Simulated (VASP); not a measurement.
# GW-BSE spectrum of WS2 (Tungstenite), part 4 of 4

Aim: the optical spectrum of WS2 (Tungstenite) with the electron-hole interaction. The cell has space group P6_3/mmc. The start is a cell from a database of measured crystal structures.

VASP 6.6.1, plane waves and PAW; the level of theory is named at each step.

So far, quasiparticle gap on the mesh (eV): step 5 (G0W0) 1.54.

The database entry behind the starting cell differs from later determinations by our own check (an axis about 1.4 % long against later determinations), so it need not match the best structure at ambient conditions.

## (7) BSE, full coupling

This step: BSE on G0W0 on LDA, BSE, full coupling, no spin polarisation; plane waves and PAW (W_sv_GW, S_GW) (VASP 6.6.1).

ANTIRES = 2 tests the Tamm-Dancoff approximation.

Contents of INCAR:

```
SYSTEM = WS2
PREC = Accurate
ENCUT = 340
ISMEAR = 0
SIGMA = 0.01
LREAL = .FALSE.
GGA = CA
NBANDS = 256
LASPH = .TRUE.
ALGO = BSE
NBANDSO = 5
NBANDSV = 4
OMEGAMAX = 25
NEDOS = 1000
CSHIFT = 0.1
PRECFOCK = Fast
LWAVE = .FALSE.
LCHARG = .FALSE.
ENCUTGW = 100
ANTIRES = 2
```

Contents of POSCAR:

```
WS2
1.0
    3.1800000000      0.0000000000      0.0000000000
   -1.5900000000      2.7539607840      0.0000000000
    0.0000000000      0.0000000000     12.5000000000
W S
2 4
Direct
    0.3333333333      0.6666666667      0.2500000000
    0.6666666667      0.3333333333      0.7500000000
    0.3333333333      0.6666666667      0.6260344509
    0.6666666667      0.3333333333      0.1260344509
    0.3333333333      0.6666666667      0.8739655491
    0.6666666667      0.3333333333      0.3739655491
```

Contents of KPOINTS:

```
Automatic mesh
0
Gamma
6 6 2
0 0 0
```

The projector-augmented-wave data sets are W_sv_GW and S_GW (LDA family, release 64).

Command:

```bash
mpirun -np 8 vasp_std
```

The program printed:

```text
[banner, memory and clock lines left out]
 LDA part: xc-table for (Slater(with rela. corr.)+CA(PZ))
 , standard interpolation
 found WAVECAR, reading the header
 POSCAR, INCAR and KPOINTS ok, starting setup
 FFT: planning ... GRIDC
 FFT: planning ... GRID_SOFT
 FFT: planning ... GRID
 reading WAVECAR
 the WAVECAR file was read successfully
 initial charge from wavefunction
 available memory per node:     17.29 GB, setting MAXMEM to     17706

 Doing            0  frequencies on each core in blocks of            0
 Found all WFULLXXXX.tmp files
 reading now WFULL0001.tmp
 reading now WFULL0002.tmp
 reading now WFULL0003.tmp
 reading now WFULL0004.tmp
 reading now WFULL0005.tmp
 reading now WFULL0006.tmp
 reading now WFULL0007.tmp
 reading now WFULL0008.tmp
 reading now WFULL0009.tmp
 reading now WFULL0010.tmp
 reading now WFULL0011.tmp
 reading now WFULL0012.tmp
 reading now WFULL0013.tmp
 reading now WFULL0014.tmp
 parallelization over k-points
 Using distributed matrix
 Using distributed eigensolver
 allocating two-electron 4 orbital integral table    5    4    5    4
 BSE setting up matrix
 available memory per node:     17.14 GB, setting MAXMEM to     17552
 Calculate matrix elements of the BSE Hamiltonian:
 Workload is divided into blocks of two-electron 4 orbital integrals computed in
  parallel.
 Each block/integral has dimensions  of (   5,   4,   5,   4) orbitals
 Total number of blocks/integrals:                 2628
 Number of spins:                                     1
 Number of kpoints:                                  72
 Spin channel:                                        1
  Number of blocks of unoccupied bands:               1
  Number of blocks of occupied bands:                 1
 Number of rows/columns of blocks:                   72

                                                        Time (sec)
               Integrals                 Ranks       Real         CPU
  [         1 -        576/      2628]     8         2.01        0.00
  [       577 -       1152/      2628]     8         3.93        0.00
  [      1153 -       1728/      2628]     8         5.93        0.00
  [      1729 -       2304/      2628]     8         7.95        0.00
  [      2305 -       2592/      2628]     8         8.97        0.00
  [      2593 -       2628/      2628]     8         9.21        0.00

 BSE redistributing all elements
 BSE diagonalizing matrix PDSYEVX_ZHEEVX_DESC
 BSE diagonalizing matrix PDSYEVX_ZHEEVX_DESC
 BSE calculating oscillator strength

[... 6 parts as in an earlier step ...]
```

Run time: 14 s. Hardware: 8 MPI ranks of AMD EPYC 9R14 (Zen 4), shared host; peak memory 2.4 GiB.

OUTCAR, selected parts (step 7):

```text
   NELECT =      52.0000    total number of electrons

 E-fermi :   8.2059

[... 9 parts as in an earlier step ...]

[... 1 further part left out ...]
```

Numbers from this step:

```yaml
lowest_excitation: 2.066 eV
```

The imaginary dielectric function has structure finer than the step of the table below, so its rows give means over 0.5 eV, whole bins alone (the curve runs from 0 to 25 eV). Peaks (eV: height): xx 2.05: 22.2, 3.38: 20.3, 4.25: 13.5, 4.80: 13.8; yy 2.05: 22.2, 3.38: 20.3, 4.25: 13.5, 4.80: 13.8; zz 3.25: 4.63, 3.55: 5.70, 4.68: 3.69, 5.13: 2.70, 6.01: 3.42, 7.06: 3.80.

From 5 filled and 4 empty bands alone, without any pair above OMEGAMAX = 25 eV, so strength is missing wherever others contribute; lines are broadened by CSHIFT, which also makes the tail under the first line. The imaginary dielectric function by photon energy; means over each step:

| photon energy (eV) | xx | yy | zz |
| --- | --- | --- | --- |
| 0.5 | 0.105 | 0.105 | 0.00910 |
| 1.0 | 0.290 | 0.290 | 0.0204 |
| 1.5 | 1.03 | 1.03 | 0.0381 |
| 2.0 | 11.0 | 11.0 | 0.0737 |
| 2.5 | 3.85 | 3.85 | 0.186 |
| 3.0 | 13.8 | 13.8 | 1.80 |
| 3.5 | 15.2 | 15.2 | 4.05 |
| 4.0 | 8.57 | 8.57 | 1.82 |
| 4.5 | 9.12 | 9.12 | 2.69 |
| 5.0 | 8.87 | 8.88 | 2.30 |
| 5.5 | 3.26 | 3.25 | 1.09 |
| 6.0 | 2.40 | 2.41 | 2.67 |
| 6.5 | 1.42 | 1.45 | 0.789 |
| 7.0 | 1.32 | 1.43 | 1.93 |
| 7.5 | 0.355 | 0.356 | 0.370 |
| 8.0 | 0.119 | 0.117 | 0.0810 |
| 8.5 | 0.114 | 0.0873 | 0.0411 |
| 9.0 | 0.0558 | 0.0538 | 0.0261 |
| 9.5 | 0.0407 | 0.0405 | 0.0184 |
| 10.0 | 0.0320 | 0.0320 | 0.0138 |
| 10.5 | 0.0260 | 0.0260 | 0.0107 |
| 11.0 | 0.0215 | 0.0216 | 0.00859 |
| 11.5 | 0.0181 | 0.0181 | 0.00704 |
| 12.0 | 0.0154 | 0.0155 | 0.00586 |
| 12.5 | 0.0133 | 0.0133 | 0.00493 |
| 13.0 | 0.0115 | 0.0115 | 0.00422 |
| 13.5 | 0.0100 | 0.0101 | 0.00364 |
| 14.0 | 0.00885 | 0.00886 | 0.00319 |
| 14.5 | 0.00783 | 0.00787 | 0.00279 |
| 15.0 | 0.00698 | 0.00703 | 0.00246 |
| 15.5 | 0.00626 | 0.00626 | 0.00218 |
| 16.0 | 0.00563 | 0.00564 | 0.00195 |
| 16.5 | 0.00507 | 0.00508 | 0.00175 |
| 17.0 | 0.00459 | 0.00461 | 0.00157 |
| 17.5 | 0.00416 | 0.00420 | 0.00142 |
| 18.0 | 0.00381 | 0.00383 | 0.00129 |
| 18.5 | 0.00349 | 0.00349 | 0.00118 |
| 19.0 | 0.00319 | 0.00320 | 0.00108 |
| 19.5 | 0.00294 | 0.00294 | 9.9e-4 |
| 20.0 | 0.00270 | 0.00272 | 9.0e-4 |
| 20.5 | 0.00250 | 0.00250 | 8.3e-4 |
| 21.0 | 0.00232 | 0.00233 | 7.9e-4 |
| 21.5 | 0.00215 | 0.00215 | 7.0e-4 |
| 22.0 | 0.00200 | 0.00200 | 6.8e-4 |
| 22.5 | 0.00185 | 0.00186 | 6.0e-4 |
| 23.0 | 0.00174 | 0.00174 | 6.0e-4 |
| 23.5 | 0.00163 | 0.00163 | 5.0e-4 |

Some of the lowest 40 states alone, with states under 2.5 meV apart joined, scaled to the strongest line shown. Exciton lines, with heights relative to the strongest:

| position (eV) | lines merged | oscillator strength |
| --- | --- | --- |
| 2.066 | 4 | 100 |
| 2.289 | 4 | 7.8 |
| 2.317 | 4 | 0.0 |
| 2.438 | 4 | 0.7 |
| 2.705 | 4 | 0.0 |
| 2.798 | 2 | 0.0 |
| 2.814 | 2 | 6.7 |
| 2.823 | 1 | 0.0 |
| 2.888 | 1 | 0.0 |
| 2.970 | 4 | 12 |
| 2.975 | 1 | 0.0 |
| 2.983 | 1 | 0.0 |
| 3.017 | 2 | 48 |
| 3.021 | 3 | 0.0 |
| 3.035 | 1 | 0.0 |

The lowest excitation lies at 2.066 eV, -1 meV against the Tamm-Dancoff singlet. Peak heights aren't converged with the mesh, least of all at the onset.

## (8) Independent quasiparticles

This step: BSE on G0W0 on LDA, independent quasiparticles, no spin polarisation; plane waves and PAW (W_sv_GW, S_GW) (VASP 6.6.1).

With LADDER and LHARTREE off the pairs don't interact at all, so the lowest line must equal the direct gap.

INCAR, as its differences from that of step 7:

```diff
@@ -19,2 +19,4 @@
 ENCUTGW = 100
-ANTIRES = 2
+ANTIRES = 0
+LADDER = .FALSE.
+LHARTREE = .FALSE.
```

POSCAR is that of step 7.

KPOINTS is that of step 7.

Command:

```bash
mpirun -np 8 vasp_std
```

The program printed:

```text
[banner, memory and clock lines left out]
 LDA part: xc-table for (Slater(with rela. corr.)+CA(PZ))
 , standard interpolation
 found WAVECAR, reading the header
 POSCAR, INCAR and KPOINTS ok, starting setup
 FFT: planning ... GRIDC
 FFT: planning ... GRID_SOFT
 FFT: planning ... GRID
 reading WAVECAR
 the WAVECAR file was read successfully
 initial charge from wavefunction
 available memory per node:     17.56 GB, setting MAXMEM to     17979

 Doing            0  frequencies on each core in blocks of            0
 parallelization over k-points
 Using distributed matrix
 Using distributed eigensolver
 allocating two-electron 4 orbital integral table    5    4    5    4
 BSE setting up matrix
 available memory per node:     17.47 GB, setting MAXMEM to     17892
 Calculate matrix elements of the BSE Hamiltonian:
 Workload is divided into blocks of two-electron 4 orbital integrals computed in
  parallel.
 Each block/integral has dimensions  of (   5,   4,   5,   4) orbitals
 Total number of blocks/integrals:                 2628
 Number of spins:                                     1
 Number of kpoints:                                  72
 Spin channel:                                        1
  Number of blocks of unoccupied bands:               1
  Number of blocks of occupied bands:                 1
 Number of rows/columns of blocks:                   72

                                                        Time (sec)
               Integrals                 Ranks       Real         CPU
  [         1 -        576/      2628]     8         0.11        0.00
  [       577 -       1152/      2628]     8         0.21        0.00
  [      1153 -       1728/      2628]     8         0.32        0.00
  [      1729 -       2304/      2628]     8         0.43        0.00
  [      2305 -       2592/      2628]     8         0.48        0.00
  [      2593 -       2628/      2628]     8         0.49        0.00

[... 7 parts as in an earlier step ...]
```

It took 3.6 s on 8 MPI ranks; peak memory 1.8 GiB.

OUTCAR, selected parts (step 8):

```text
   NELECT =      52.0000    total number of electrons

 E-fermi :   8.2059

[... 9 parts as in an earlier step ...]

[... 1 further part left out ...]
```

Numbers from this step:

* lowest excitation: 2.344 eV

The imaginary dielectric function has structure finer than the step of the table below, so its rows give means over 1 eV, whole bins alone (the curve runs from 0 to 25 eV). Peaks (eV: height): xx 2.4: 18.2, 3.6: 18.8, 3.9: 16.7, 4.6: 13.3, 5.3: 13.9; yy 2.4: 18.2, 3.6: 18.8, 3.9: 16.7, 4.6: 13.3, 5.3: 13.9; zz 3.4: 3.41, 3.8: 4.92, 4.9: 4.60, 5.4: 3.52, 5.8: 3.82, 7.1: 2.40.

From 5 filled and 4 empty bands alone, without any pair above OMEGAMAX = 25 eV, so strength is missing wherever others contribute; lines are broadened by CSHIFT, which also makes the tail under the first line. Table of imaginary dielectric function by photon energy; means over each step:

| photon energy (eV) | xx | yy | zz |
| --- | --- | --- | --- |
| 1 | 0.186 | 0.186 | 0.0171 |
| 2 | 4.76 | 4.76 | 0.0565 |
| 3 | 7.44 | 7.44 | 0.904 |
| 4 | 12.7 | 12.7 | 2.81 |
| 5 | 10.9 | 10.9 | 3.10 |
| 6 | 3.61 | 3.61 | 2.48 |
| 7 | 1.55 | 1.62 | 0.893 |
| 8 | 0.258 | 0.268 | 0.0910 |
| 9 | 0.0926 | 0.0786 | 0.0269 |
| 10 | 0.0407 | 0.0407 | 0.0144 |
| 11 | 0.0266 | 0.0266 | 0.00906 |
| 12 | 0.0187 | 0.0187 | 0.00619 |
| 13 | 0.0138 | 0.0138 | 0.00449 |
| 14 | 0.0105 | 0.0106 | 0.00338 |
| 15 | 0.00825 | 0.00829 | 0.00263 |
| 16 | 0.00660 | 0.00662 | 0.00208 |
| 17 | 0.00538 | 0.00540 | 0.00168 |
| 18 | 0.00445 | 0.00445 | 0.00139 |
| 19 | 0.00372 | 0.00372 | 0.00115 |
| 20 | 0.00315 | 0.00315 | 9.7e-4 |
| 21 | 0.00269 | 0.00270 | 8.3e-4 |
| 22 | 0.00232 | 0.00232 | 7.1e-4 |
| 23 | 0.00201 | 0.00202 | 6.1e-4 |
| 24 | 0.00176 | 0.00176 | 5.3e-4 |

The lowest excitation lies at 2.344 eV, +276 meV against the Tamm-Dancoff singlet. Peak heights aren't converged with the mesh, least of all at the onset.

## (9) Summary

This step: BSE on G0W0 on LDA; plane waves and PAW (VASP 6.6.1).

No new run; the numbers come from the runs before.

Cost is wall time times ranks on a shared host, for this step alone, without the steps before it. Excitations by level:

| level | first excitation (eV) | cost (core minutes) |
| --- | --- | --- |
| BSE, Tamm-Dancoff | 2.067 | 1.33 |
| BSE, full coupling | 2.066 | 1.84 |
| independent quasiparticles | 2.344 | 0.48 |

## (10) Results

```yaml
bse_tamm_dancoff: lowest vertical excitation 2.067 eV; direct gap 2.344 eV
bse_full_coupling: lowest vertical excitation 2.066 eV; direct gap 2.344 eV
independent_quasiparticles: lowest vertical excitation 2.344 eV; direct gap 2.344 eV
```

What this shows: The Bethe-Salpeter equation puts the lowest vertical singlet excitation at 2.067 eV, 0.28 eV below the direct gap of 2.344 eV; the states within 10 meV of it carry 100 % of the strength of the strongest such group among the lowest 40 states. Attraction and local fields together move the centre of weight of eps2 xx over the computed range by -0.43 eV against the run of independent quasiparticles, a shift that holds the same mesh error. Full coupling changes the lowest excitation by -1 meV, which is the error of the Tamm-Dancoff approximation here. The binding energy was not obtained: in a well-screened crystal the exciton spreads over many cells, and on this mesh its distance from the gap is set by the mesh and is far too large. On such a mesh the heights of single peaks aren't converged either. Bands, response cutoff and mesh of the GW step weren't tested in this session. Only vertical pairs enter; the least gap on the mesh is indirect, 1.543 eV, and its phonon-assisted absorption is absent. Only the bands set by NBANDSO and NBANDSV form pairs, and any pair above OMEGAMAX = 25 eV is dropped, so the spectrum is that of this window; the window can cut degenerate bands, and the ratio of directions in the curves is that of the window, not of the crystal. VASP warned in the GW step that its automatic frequency mesh may not suit quasiparticle energies. Spin-orbit coupling is left out; with W in the cell it can split or shift band edges, by an amount that depends on which atoms form them and isn't tested here. The given cell is kept, although it stands at -5.6 GPa at LDA and ENCUT = 340 eV, which holds the mismatch of the given cell with this functional and any basis-set error; the relaxation of the atoms, at LDA and ENCUT = 400 eV, gave -3.6 GPa. Not tabulated here, as repeats of values shown or as unfit to read for their mesh, reference level or band range: gaps (relaxation); eps2 curves (empty bands); eps1 curves and static values (BSE, empty bands, independent quasiparticles); exciton binding energies (BSE); line lists of runs without attraction (independent quasiparticles).

## A fault in the set-up: too few frequencies

The run discussed here is shown in an earlier part, not in this one.

One thing was left open. The log of the G0W0 run says:

```text
 -----------------------------------------------------------------------------
|                                                                             |
|           W    W    AA    RRRRR   N    N  II  N    N   GGGG   !!!           |
|           W    W   A  A   R    R  NN   N  II  NN   N  G    G  !!!           |
|           W    W  A    A  R    R  N N  N  II  N N  N  G       !!!           |
|           W WW W  AAAAAA  RRRRR   N  N N  II  N  N N  G  GGG   !            |
|           WW  WW  A    A  R   R   N   NN  II  N   NN  G    G                |
|           W    W  A    A  R    R  N    N  II  N    N   GGGG   !!!           |
|                                                                             |
|     Automatic setting of frequency mesh for GW failed. Frequency mesh       |
|     properly not suitable for determining QP energies. Consider             |
|     increasing number of kpoints.                                           |
|                                                                             |
 -----------------------------------------------------------------------------
```

The input set NOMEGA = 48 and nothing else about the grid, which reaches 225 eV with a spacing of 0.96 eV near 10 eV. Its first step, 1.09 eV, is too large beside a starting gap of 0.97 eV. The warning suggests more k points, but the grid itself can be refined on the same mesh. Unless CSHIFT is set, fewer frequencies also mean a wider broadening of the response, and a wide broadening shifts the quasiparticle levels.

The cure is more frequencies, with the end of the grid's dense part (OMEGAMAX) set by hand. CSHIFT is fixed as well, or the broadening would change with every grid. After a fresh ground state and empty bands, the GW step runs with these changes:

```diff
-NOMEGA = 48
+NOMEGA = 384
+MAXMEM = 1400
+OMEGAMAX = 30
+CSHIFT = 0.2
```

MAXMEM only caps each rank's memory. Started by `mpirun -np 16 vasp_std`, it gives these band edges in OUTCAR:

```text
 k-point   1 :       0.0000    0.0000    0.0000
  band No.  KS-energies  QP-energies   sigma(KS)   V_xc(KS)     V^pw_x(r,r')   Z            occupation Imag(sigma)
    ...
     26       7.3017       7.4734     -15.1885     -15.4149     -15.8516       0.7587       2.0000       0.0139
    ...
 k-point   5 :       0.1667    0.1667    0.0000
  band No.  KS-energies  QP-energies   sigma(KS)   V_xc(KS)     V^pw_x(r,r')   Z            occupation Imag(sigma)
    ...
     27       8.2764       8.8479     -13.3033     -14.0470      -9.7968       0.7683       0.0000      -0.0363
```

The series that tests it:

| run | NOMEGA | OMEGAMAX (eV) | CSHIFT (eV) | spacing near 10 eV (eV) | grid warning | gap (eV) | wall time |
| --- | --- | --- | --- | --- | --- | --- | --- |
| first run | 48 | default | default | 0.96 | yes | 1.543 | 8.7 min |
| the same again | 48 | default | default | 0.96 | yes | 1.543 | 5.9 min |
| test | 192 | 30 | 0.4 | 0.30 | no | 1.388 | 6.9 min |
| test | 192 | 30 | 0.2 | 0.30 | no | 1.376 | 7.1 min |
| rerun | 384 | 30 | 0.2 | 0.15 | no | 1.374 | 8.4 min |

Doubling the grid from 192 to 384 points moves the gap by 1 meV, and the warning is gone. Halving the broadening from 0.4 to 0.2 eV moves it by 12 meV. That leaves about 0.02 eV of doubt from the frequency integration. Differences are taken before rounding. The first run was on 8 MPI ranks of AMD EPYC 9R14 (Zen 4), shared host. The new runs used another build of VASP 6.6.1, on 16 MPI ranks of AMD EPYC (Zen 4) in a virtual machine, shared host.

The Bethe-Salpeter steps read the quasiparticle levels and the screening, so they were run again on the new ones:

| step | lowest excitation, first (eV) | rerun (eV) | below the direct gap, first (eV) | below it, rerun (eV) | wall time |
| --- | --- | --- | --- | --- | --- |
| BSE, Tamm-Dancoff | 2.067 | 1.946 | 0.276 | 0.234 | 10 s → 10 s |
| BSE, full coupling | 2.066 | 1.945 | 0.277 | 0.235 | 14 s → 14 s |
| independent quasiparticles | 2.344 | 2.180 | 0.000 | 0.000 | 3.6 s → 4.3 s |

The quasiparticle gap on this mesh is 1.37 eV, not 1.54 eV: the first grid put it 0.17 eV (12 %) too high. The smallest direct gap goes from 2.34 to 2.18 eV. Any other number above that rests on the quasiparticle levels is still that of the coarse grid. The reruns keep the bands, response cutoff and k mesh of the first, so they say nothing about convergence in those.

[Lines on the potential files, build, host, timing and source positions are cut from VASP's logs without a mark.]

[Logs are printed without paths, hosts, clocks, repeated set-up lines and the standing remarks that a program may print on its own settings, such as how far it seeks lower states.]

[Hosts, paths, dates, database ids (printed as entryN), source tags and the programs' standing remarks are cut or masked in the printed files.]

[Pressures printed for these runs are not shown converged in the cutoff: they can be off by several GPa and have the wrong sign.]
